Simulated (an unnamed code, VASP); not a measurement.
# PtS2 in two plane-wave programs, part 2 of 3

One calculation is typed for both programs; each brings its own data sets. How far apart do they land? The cell is taken from a series of runs on this material, whose earlier steps may have relaxed, scaled, displaced or heated it; both programs get it as it stands.

VASP 6.6.1 and the unnamed code.

So far: The starting structure; VASP: zone-centre phonons, PBEsol, pair 1.

**3. The unnamed code: zone-centre phonons, PBEsol, pair 1**

Level of this step: the unnamed code beside VASP: Kohn-Sham DFT, plane waves, PBEsol (unnamed code).

The unnamed code runs on its PAW soft_1 files.

The same cell, functional and mesh now go to the unnamed code, which takes its cutoff from its data sets.

Input file input.yaml:

```yaml
crystal:
  lattice:
    - [3.6419241458, 0.0, 0.0]
    - [-1.8209620729, 3.0621347853, 0.0]
    - [0.0, 0.0, 29.504]
  atoms:
    - { symbol: Pt, position: [0.0, 0.0, 0.3389370933] }
    - { symbol: S, position: [0.3362619826, 0.6725239653, 0.3791510072] }
    - { symbol: S, position: [0.6637380174, 0.3274760347, 0.2987231794] }
  periodic: [true, true, false]
kpoints:
  mp_grid: { grid: [9, 9, 1] }
hamiltonian:
  xc: pbesol
  pseudopotentials: { kind: paw, paw: { folder: soft_1 }, xc_functional: pbe }
scf:
  occupations: { method: fixed }
output:
  eigenvalues: true
phonons:
  method: dfpt
```

On the command line:

```
$ dft run input.yaml --threads 4 --pin off --max-ram 16384MiB --backend cpu --events-out ev --progress --plain --runs-dir out
```

Numbers of over 12 decimals in the logs are rounded to 6 here.

What it wrote:

```text
Warning: crystal.symmetry: narrowed to the stabiliser of the run's FFT grids — unitary ops 4 → 2. A phonons.method: dfpt run fills in the rows of the dynamical matrix that it does not solve by its symmetry operations, which is exact only for operations that map its FFT grids onto themselves: filled in by any other, the frequencies could depend on the order in which like atoms are typed, or, by more than the grids' own error, on where the crystal sits among the grids' points. Excluded: 2 operations. The run can therefore solve more perturbations, solve them on more k-points, or both, and cost more. [rest of the remark cut]
Engine: dft, aarch64-unknown-linux-gnu
Pseudopotentials: kind: paw
Pseudopotential: Pt, paw, valence charge 18, recommended cutoff 420 eV (normal), soft_1/Pt.paw
Pseudopotential: S, paw, valence charge 6, recommended cutoff 420 eV (normal), soft_1/S.paw
Functional definition: PBEsol
  exchange = pbesol_x
  correlation = pbesol_c
Crystal: 3 atoms, lattice volume = 329.030 Å³
Basis set: ecut = 420 eV, 6355 PW (Γ), exchange–correlation on 60×60×400 points (8 copies of the dense FFT grid, shifted against one another)
Bands: 19, of which v1, the nominal top of the filled ones, is band 15 counted from 1 (14 counted from 0)
Symmetry: 4 space group operations
k-points: 25 of 81 (irreducible under 2 space group operations, time reversal used)
Non-local potential: Pt, projectors of the file, l = 0: 3, l = 1: 2, l = 2: 2, l = 3: 1
Non-local potential: S, projectors of the file, l = 0: 2, l = 1: 2, l = 2: 1
PAW form: soft (Blöchl's): semilocal exchange-correlation on the pseudo side does not see the compensation charge
PAW frozen core: Pt, regenerated for the run's functional, and the local potential with it (the file was generated under x = pbe(κ = 0.804, μ = 0.219515), c = pbe(β = 0.066725))
PAW frozen core: S, regenerated for the run's functional, and the local potential with it (the file was generated under x = pbe(κ = 0.804, μ = 0.219515), c = pbe(β = 0.066725))
PAW one-centre angular grid: Pt, 590 points (default); XC on 64 Gauss nodes
PAW one-centre angular grid: S, 110 points (default); XC on 64 Gauss nodes
Initial density: superposition of atomic densities (neutral atoms: chi_scale 0, normalization atom)
Initial wavefunctions: pseudopotential atomic-orbital guess
Functional: x = pbesol(κ = 0.804, μ = 0.123457), c = pbesol(β = 0.046)
SCF iter   1: F=—  HF=-14157.716215 eV  |F-HF|=—  |Δ(HF+E_count)|=         —  Δρ=4.16e-2  dr2=6.82e0  ethr=3.10e-3  ⟨swp⟩=7.8  Hψ=3114  notcnv=0  defer=49
preconditioner: auto → none  [insulator: Δε(μ)=1.728 eV  Ē_g=9.290 eV  n_scr=16 (ndim 8)  ℏωp=9.6 eV  f_vac=0.788  ε∞_Penn≈2.1]
SCF iter   2: F=—  HF=-14158.711269 eV  |F-HF|=—  |Δ(HF+E_count)|=   9.95e-1  Δρ=4.16e-2  dr2=1.13e1  ethr=3.10e-3  ⟨swp⟩=5.5  Hψ=1849  notcnv=0  defer=50
SCF iter   3: F=—  HF=-14156.456873 eV  |F-HF|=—  |Δ(HF+E_count)|=    2.25e0  Δρ=1.17e-2  dr2=4.89e-1  ethr=3.10e-3  ⟨swp⟩=4.8  Hψ=1591  notcnv=0  defer=50
SCF iter   4: F=—  HF=-14156.364726 eV  |F-HF|=—  |Δ(HF+E_count)|=   9.21e-2  Δρ=3.00e-3  dr2=3.93e-2  ethr=1.63e-3  ⟨swp⟩=3.8  Hψ=1172  notcnv=0  defer=50
SCF iter   5: F=—  HF=-14156.355624 eV  |F-HF|=—  |Δ(HF+E_count)|=   9.10e-3  Δρ=7.80e-4  dr2=2.91e-3  ethr=1.31e-4  ⟨swp⟩=3.7  Hψ=1112  notcnv=0  defer=50
SCF iter   6: F=—  HF=-14156.355021 eV  |F-HF|=—  |Δ(HF+E_count)|=   6.03e-4  Δρ=9.19e-5  dr2=9.79e-5  ethr=9.71e-6  ⟨swp⟩=3.5  Hψ=1100  notcnv=0  defer=50
SCF iter   7: F=—  HF=-14156.355003 eV  |F-HF|=—  |Δ(HF+E_count)|=   1.85e-5  Δρ=2.99e-5  dr2=1.00e-6  ethr=3.26e-7  ⟨swp⟩=3.4  Hψ=1111  notcnv=0  defer=50
SCF iter   8: F=—  HF=-14156.354970 eV  |F-HF|=—  |Δ(HF+E_count)|=   3.31e-5  Δρ=6.37e-6  dr2=1.84e-7  ethr=3.34e-9  ⟨swp⟩=3.7  Hψ=1227  notcnv=0  defer=50
SCF iter   9: F=—  HF=-14156.354970 eV  |F-HF|=—  |Δ(HF+E_count)|=   1.39e-8  Δρ=2.15e-6  dr2=2.89e-8  ethr=6.15e-10  ⟨swp⟩=2.5  Hψ=769  notcnv=0  defer=50
SCF iter  10: F=—  HF=-14156.354970 eV  |F-HF|=—  |Δ(HF+E_count)|=   3.34e-9  Δρ=7.00e-7  dr2=2.79e-9  ethr=9.63e-11  ⟨swp⟩=2.5  Hψ=770  notcnv=0  defer=50
SCF iter  11: F=-14156.354970 eV  HF=-14156.354970 eV  |F-HF|=2.18e-11  |Δ(HF+E_count)|=  6.73e-11  Δρ=1.08e-7  dr2=1.99e-11  ethr=1.00e-12  ⟨swp⟩=26.1  Hψ=6871  notcnv=0
SCF 1 converged in 11 iterations: F = -14156.354970 eV  dr2 = 1.99e-11
  greatest PAW one-centre occupation: 1.000 electrons in one spin orbital (limit 2), on the Pt atom at site 0 (counted from 0), in its partial waves of l = 0
DFPT response loops at Γ: preconditioner auto → none (the input reference at scf.mixing.eps_inf says where Resta's filter doesn't serve); β = 0.50; Broyden in place of MSR1
SCF converged after 11 iterations
Free energy (F): -14156.354970 eV
Harris-Foulkes:  -14156.354970 eV  (|F-HF|=2.18e-11)
Internal energy: -14156.354970 eV  (E = F + TS)
E sigma→0 (E₀):  -14156.354970 eV
Fermi energy:    -6.331950 eV
--- Per-component energies (eV) ---
  E_band       = -810.260680
  E_kinetic    = 804.786815
  E_local      = -48691.664907  (includes V_loc(G=0)·N_el)
  E_nonlocal   = 275.493710
  E_hartree    = 23787.389418
  E_xc         = -405.920336
  E_vxc        = -434.579684  (∫ρ·V_xc dr)
  E_paw        = -10529.926843  (= ΣΔE_a)
  E_vpaw       = -339.076466  (= ΣTr[D̂ρ^β])
  E_aug_tail   = 0.001126  (compensation charges beyond the density's cutoff)
  E_ewald      = 20603.075118
  E_core_change = 0.410930  (= ΣΔE_core)
  E_smearing   = -0.000000  (= −TS)
  E_closure    = 0.000000  (closes the sum)
  Σ components = -14156.354970   (vs F -14156.354970, Δ=0.00e0)
--- Band table (eV; the first three rows and the last of 25) ---
  k-point 0: bands = [... 11 lower, -7.0754, -7.0248, -6.8249, -6.6140, -3.1167, -3.1029, -0.9074, -0.6869]
  k-point 1: bands = [... 11 lower, -7.7200, -6.7602, -6.7563, -6.3682, -3.8103, -3.3173, -0.5370, -0.2749]
  k-point 2: bands = [... 11 lower, -8.3010, -6.8660, -6.6256, -6.3320, -4.6079, -3.5673, -0.1540, 0.2698]
  k-point 24: bands = [... 11 lower, -8.6786, -7.8288, -7.5380, -6.4940, -4.3772, -4.0109, 0.5252, 1.0396]
--- Phonons (Γ-DFPT): 9 representative perturbations + reference, on 25 of 81 k-points (Σ response iterations 45) ---
  ASR residual: 3.673e-4 → 0.000e0 eV/Å²; symmetrization residual: 8.739e-6 eV/Å²
  The last average, over the group as it would stand without the narrowing to the FFT grids, took up to 2.513e-6 eV/Å² of the zone centre's force constants
  ASR residual per site (eV/Å²): 3.67e-4 1.14e-5 1.69e-5
  Γ frequencies (cm⁻¹): 0.00 0.00 0.00 292.23 300.40 302.54 313.32 324.90 328.19
  non-analytic LO–TO correction: not included (Born effective charges unavailable; polar crystals: no LO–TO splitting at Γ)
```

Elapsed: 48 s, on 4 threads of Arm Neoverse V2, shared host; peak memory 1.1 GiB.

In the SCF lines HF is the Harris–Foulkes energy and dr2 the Hartree energy of the density residual, in eV; the loop may stop once dr2 is under the threshold and the program's other checks hold. Hψ counts applications of the Hamiltonian.

**4. Side by side**

Known differences besides the potentials themselves: fixed occupations in the unnamed code, narrow Gaussian smearing in VASP; the unnamed code cuts the interaction across the vacuum, VASP repeats the sheet with a dipole correction (LDIPOL); the data sets hold 30 valence electrons in the unnamed code (on its PAW soft_1 files) and 22 in VASP; the cutoff is 420 eV in the unnamed code and 500 eV in VASP; the unnamed code makes its cores anew for this functional, VASP keeps those of its PBE data sets. Total energies have different zeros and are not compared.

The two programs side by side:

| quantity | unnamed code | VASP | difference |
| --- | --- | --- | --- |
| optical mode 1 (cm⁻¹) | 292.2 | 291.6 | +0.23 % |
| optical mode 2 (cm⁻¹) | 300.4 | 299.7 | +0.22 % |
| optical mode 3 (cm⁻¹) | 302.5 | 302.7 | -0.04 % |
| optical mode 4 (cm⁻¹) | 313.3 | 313.5 | -0.07 % |
| optical mode 5 (cm⁻¹) | 324.9 | 326.9 | -0.61 % |
| optical mode 6 (cm⁻¹) | 328.2 | 328.6 | -0.14 % |

Modes are paired by rising frequency, not by their patterns, so a pair may set unlike modes beside each other; they are those without the splitting of longitudinal modes. Where the cell holds vacuum, a pressure given here is an average over it and none of the material.

**5. The unnamed code: zone-centre phonons, PBEsol, pair 2**

Second derivatives magnify differences that forces hide, and they need a tight electronic threshold.

The cell is taken from a series of runs on this material, whose earlier steps may have relaxed, scaled, displaced or heated it; both programs get it as it stands.

input.yaml, the sections that differ from step 3:

```yaml
crystal:
  lattice:
    - [3.5358486852, 0.0, 0.0]
    - [-1.7679243426, 3.1539988289, 0.0]
    - [0.0, 0.0, 29.504]
  atoms:
    - { symbol: Pt, position: [0.0, 0.0, 0.3389370933] }
    - { symbol: S, position: [0.3305307624, 0.6610615248, 0.3791504841] }
    - { symbol: S, position: [0.6694692376, 0.3389384752, 0.2987237025] }
  periodic: [true, true, false]
# kpoints, hamiltonian, scf, output, phonons: as in step 3
```

What it wrote:

```text
[...]
Crystal: 3 atoms, lattice volume = 329.030 Å³
Basis set: ecut = 420 eV, 6369 PW (Γ), exchange–correlation on 60×60×400 points (8 copies of the dense FFT grid, shifted against one another)
Bands: 19, of which v1, the nominal top of the filled ones, is band 15 counted from 1 (14 counted from 0)
Symmetry: 4 space group operations
[...]
k-point 2: bands = [... 11 lower, -8.4129, -6.7143, -6.5990, -6.5154, -4.6654, -3.5367, -0.0828, 0.2331]
  k-point 24: bands = [... 11 lower, -8.4418, -7.9855, -7.5315, -6.4493, -4.4586, -3.7924, 0.2188, 1.0250]
[...]
ASR residual: 3.748e-4 → 0.000e0 eV/Å²; symmetrization residual: 8.035e-6 eV/Å²
[...]
ASR residual per site (eV/Å²): 3.75e-4 4.90e-5 4.20e-5
  Γ frequencies (cm⁻¹): 0.00 0.00 0.00 292.54 300.15 302.50 313.62 324.66 328.16
[...]
[key lines of the parts left out:]
SCF converged after 11 iterations
Free energy (F): -14156.354963 eV
Fermi energy:    -6.354160 eV
```

The job ended after 49 s (4 threads of Arm Neoverse V2, shared host; peak memory 1.1 GiB).

**6. VASP: zone-centre phonons, PBEsol, pair 2**

The same cell, functional and mesh now go to VASP, with its own data sets.

Input file INCAR:

```
SYSTEM = PtS2
PREC = Accurate
ENCUT = 500
EDIFF = 1E-08
NELM = 120
ISMEAR = 0
SIGMA = 0.01
LREAL = .FALSE.
ALGO = Normal
GGA = PS
NBANDS = 17
LASPH = .TRUE.
LORBIT = 11
LWAVE = .FALSE.
LCHARG = .FALSE.
ISIF = 2
LDIPOL = .TRUE.
IDIPOL = 3
DIPOL = 0.5 0.5 0.339
LVHAR = .TRUE.
IBRION = 8
GGA_COMPAT = .FALSE.
EFERMI = MIDGAP
NELMDL = -8
KPAR = 2
```

Input file POSCAR:

```
PtS2
1.0
    3.5358486852      0.0000000000      0.0000000000
   -1.7679243426      3.1539988289      0.0000000000
    0.0000000000      0.0000000000     29.5040000000
Pt S
1 2
Direct
    0.0000000000      0.0000000000      0.3389370933
    0.3305307624      0.6610615248      0.3791504841
    0.6694692376      0.3389384752      0.2987237025
```

Input file KPOINTS:

```
Automatic mesh
0
Gamma
9 9 1
0 0 0
```

The projector-augmented-wave data sets are Pt and S (PBE family, release 64).

On the command line:

```
$ mpirun -np 2 vasp_std
```

What it wrote:

```text
[banner, memory and clock lines left out]
running    2 mpi-ranks, on    1 nodes
[...]
[... a notice as in an earlier step ...]

 LDA part: xc-table for (Slater+PW92), standard interpolation
 POSCAR, INCAR and KPOINTS ok, starting setup
[...]
entering main loop
       N       E                     dE             d eps       ncg     rms          rms(c)
DAV:   1     0.176311489320E+03    0.17631E+03   -0.69599E+03   850   0.890E+02
DAV:   2     0.244233546435E+01   -0.17387E+03   -0.16507E+03  1387   0.166E+02
DAV:   3    -0.179401381767E+02   -0.20382E+02   -0.20265E+02  1127   0.722E+01
DAV:   4    -0.182960321352E+02   -0.35589E+00   -0.35530E+00  1174   0.115E+01
[...]
DAV:  32    -0.169103976178E+02   -0.50197E-07   -0.37753E-10   940   0.951E-05    0.105E-04
DAV:  33    -0.169103976324E+02   -0.14570E-07    0.47679E-11   955   0.548E-05    0.907E-06
DAV:  34    -0.169103976417E+02   -0.93512E-08    0.17340E-10   918   0.291E-05
   1 F= -.16910398E+02 E0= -.16910398E+02  d E =0.000000E+00
[...]
RMM:  18    -0.978648772520E-01    0.60644E-09   -0.89487E-07  1508   0.216E-04    0.246E-07
RMM:  19    -0.978648770770E-01    0.17497E-09   -0.90364E-07  1500   0.216E-04    0.131E-07
RMM:  20    -0.978648767698E-01    0.30719E-09   -0.89734E-07  1523   0.216E-04    0.874E-08
 first order change of Fermi-energy  -0.32212E+00
 force on displaced ion       2 direction 2 :  -0.000  -9.087   0.112
 Linear response progress:
  Degree of freedom:   6/  6
       N       E                     dE             d eps       ncg     rms          rms(c)
RMM:   1    -0.148504732940E+00   -0.14850E+00   -0.29679E-02  2201   0.203E+00
RMM:   2    -0.136026407617E+00    0.12478E-01   -0.58688E-03  1500   0.482E-01    0.303E-01
RMM:   3    -0.133924197627E+00    0.21022E-02   -0.13767E-02  1571   0.441E-01    0.244E-01
RMM:   4    -0.132360465114E+00    0.15637E-02   -0.15940E-03  1482   0.187E-01    0.114E-01
[...]
RMM:  24    -0.132827280368E+00   -0.42111E-07    0.15260E-06  1606   0.236E-04    0.387E-07
RMM:  25    -0.132827304723E+00   -0.24356E-07    0.15425E-06  1587   0.236E-04    0.314E-07
RMM:  26    -0.132827318594E+00   -0.13871E-07    0.15435E-06  1579   0.236E-04    0.963E-08
 first order change of Fermi-energy  -0.57424E+00
 force on displaced ion       2 direction 3 :   0.000   0.126 -11.119
 Linear response finished
```

OUTCAR, selected parts (step 6):

```text
  Total       -0.5992584     -1.9583722     -0.0751121      0.0000000     -0.0004217      0.0000000
  in kB       -2.9180226     -9.5360761     -0.3657498      0.0000000     -0.0020535      0.0000000
  external PRESSURE =      -4.2732828 kB  Pullay stress =       0.0000000 kB

 POSITION                                       TOTAL-FORCE (eV/Angst)
 -----------------------------------------------------------------------------------
      0.00000      0.00000     10.00000         0.000000      0.000000      0.000000
      0.00000      2.08499     11.18646         0.000000     -0.000159     -0.019621
      1.76792      1.06901      8.81354         0.000000      0.000159      0.019621
 -----------------------------------------------------------------------------------
    total drift:                               -0.000000      0.000001      0.000009

[... 1 part as in an earlier step ...]

[... 1 further part left out ...]
```

**7. Side by side**

What differs besides the data sets and the points named for the pairs above, as far as they apply: the data sets hold 30 valence electrons in the unnamed code (on its PAW soft_1 files) and 22 in VASP. Total energies have different zeros and are not compared.

The two programs side by side:

| quantity | unnamed code | VASP | difference |
| --- | --- | --- | --- |
| optical mode 1 (cm⁻¹) | 292.5 | 291.7 | +0.30 % |
| optical mode 2 (cm⁻¹) | 300.1 | 299.4 | +0.24 % |
| optical mode 3 (cm⁻¹) | 302.5 | 302.7 | -0.05 % |
| optical mode 4 (cm⁻¹) | 313.6 | 313.8 | -0.04 % |
| optical mode 5 (cm⁻¹) | 324.7 | 326.6 | -0.60 % |
| optical mode 6 (cm⁻¹) | 328.2 | 328.5 | -0.11 % |

Modes are paired by rising frequency, not by their patterns, so a pair may set unlike modes beside each other; they are those without the splitting of longitudinal modes. Where the cell holds vacuum, a pressure given here is an average over it and none of the material.

**8. The unnamed code: zone-centre phonons, PBEsol, pair 3**

Second derivatives magnify differences that forces hide, and they need a tight electronic threshold.

The cell is taken from a series of runs on this material, whose earlier steps may have relaxed, scaled, displaced or heated it; both programs get it as it stands.

input.yaml, the sections that differ from step 5:

```yaml
crystal:
  lattice:
    - [3.6772826327, 0.0, 0.0]
    - [-1.8386413163, 3.0621347853, 0.0]
    - [0.0, 0.0, 29.504]
  atoms:
    - { symbol: Pt, position: [0.0, 0.0, 0.3389370933] }
    - { symbol: S, position: [0.3371003396, 0.6742006791, 0.3788202921] }
    - { symbol: S, position: [0.6628996604, 0.3257993209, 0.2990538945] }
  periodic: [true, true, false]
# kpoints, hamiltonian, scf, output, phonons: as in step 5
```

On the command line:

```
$ dft run input.yaml --threads 4 --pin off --max-ram 16384MiB --backend cpu --events-out ev --progress --plain --runs-dir out
```

What it wrote:

```text
[...]
Crystal: 3 atoms, lattice volume = 332.225 Å³
Basis set: ecut = 420 eV, 6431 PW (Γ), exchange–correlation on 60×60×400 points (8 copies of the dense FFT grid, shifted against one another)
Bands: 19, of which v1, the nominal top of the filled ones, is band 15 counted from 1 (14 counted from 0)
Symmetry: 4 space group operations
[...]
k-point 2: bands = [... 11 lower, -8.2833, -6.9211, -6.6378, -6.2803, -4.6244, -3.5959, -0.2108, 0.2573]
  k-point 24: bands = [... 11 lower, -8.7288, -7.7889, -7.5400, -6.5083, -4.3576, -4.0942, 0.5394, 1.0261]
[...]
ASR residual: 2.960e-4 → 0.000e0 eV/Å²; symmetrization residual: 1.165e-5 eV/Å²
[...]
ASR residual per site (eV/Å²): 2.96e-4 1.81e-4 1.70e-4
  Γ frequencies (cm⁻¹): 0.00 0.00 0.00 288.75 295.93 300.55 310.44 324.34 325.76
[...]
[key lines of the parts left out:]
SCF converged after 11 iterations
Free energy (F): -14156.334330 eV
Fermi energy:    -6.280295 eV
```

Run time: 52 s. Hardware: 4 threads of Arm Neoverse V2, shared host; peak memory 1.1 GiB.

**Rerun: the dipole correction in a response run**

The input of VASP's phonon run in step 6 combines linear response (IBRION = 8) with the dipole correction (LDIPOL). VASP doesn't warn of that, but in this version the combination can spoil the modes that move atoms along the normal.

The rerun leaves the dipole correction out. Changes to INCAR:

```diff
-LDIPOL = .TRUE.
-IDIPOL = 3
-DIPOL = 0.5 0.5 0.339
-LVHAR = .TRUE.
-KPAR = 2
+KPAR = 4
```

KPAR shares the k points among the ranks. The runs side by side:

| run | LDIPOL |
| --- | --- |
| first run | on |
| rerun | off |
| finite displacements | on |

The modes in cm⁻¹, with imaginary ones negative and each column sorted, so that a row need not be the same vibration throughout:

| no. | first run | rerun | finite displacements | unnamed code, unchanged |
| --- | --- | --- | --- | --- |
| 1 | -1.8 | -0.1 | -0.1 | 0.0 |
| 2 | 0.0 | 0.0 | 0.0 | 0.0 |
| 3 | 0.0 | 0.0 | 0.0 | 0.0 |
| 4 | 291.7 | 291.6 | 291.8 | 292.5 |
| 5 | 299.4 | 299.4 | 299.4 | 300.1 |
| 6 | 302.7 | 302.7 | 302.7 | 302.5 |
| 7 | 313.8 | 313.8 | 313.8 | 313.6 |
| 8 | 326.6 | 325.3 | 325.4 | 324.7 |
| 9 | 328.5 | 328.2 | 328.2 | 328.2 |

Finite displacements (IBRION = 6) are an independent check, and do work with the dipole correction. Row by row, the rerun and that check differ by at most 0.2 cm⁻¹. The first run was on 2 MPI ranks of Intel Xeon 6975P-C (Granite Rapids), shared host. The new runs used another build of VASP 6.6.1, on 4 MPI ranks of AMD EPYC (Zen 4) in a virtual machine, shared host.

Other runs of this study shared this setting, and were rerun too (modes are numbered from the lowest):

| run | quantity | first | rerun |
| --- | --- | --- | --- |
| PBEsol phonon run, first cell vector 3.642 Å | mode 1 (cm⁻¹) | -1.8 | -0.1 |
|  | mode 8 (cm⁻¹) | 326.9 | 325.6 |

Row by row, the first run and the rerun differ by at most 1.8 cm⁻¹. Row by row, the rerun and the unnamed code differ by at most 0.9 cm⁻¹. The other numbers above are still those of the first settings.

[end of part 2 of 3]

[Lines on the potential files, build, host, timing and source positions are cut from VASP's logs without a mark.]

[Logs are printed without paths, hosts, clocks, repeated set-up lines and the standing remarks that a program may print on its own settings, such as how far it seeks lower states.]

[Hosts, paths, dates, database ids (printed as entryN), source tags and the programs' standing remarks are cut or masked in the printed files.]

[VASP runs that did not converge can be left out without a line of their own.]
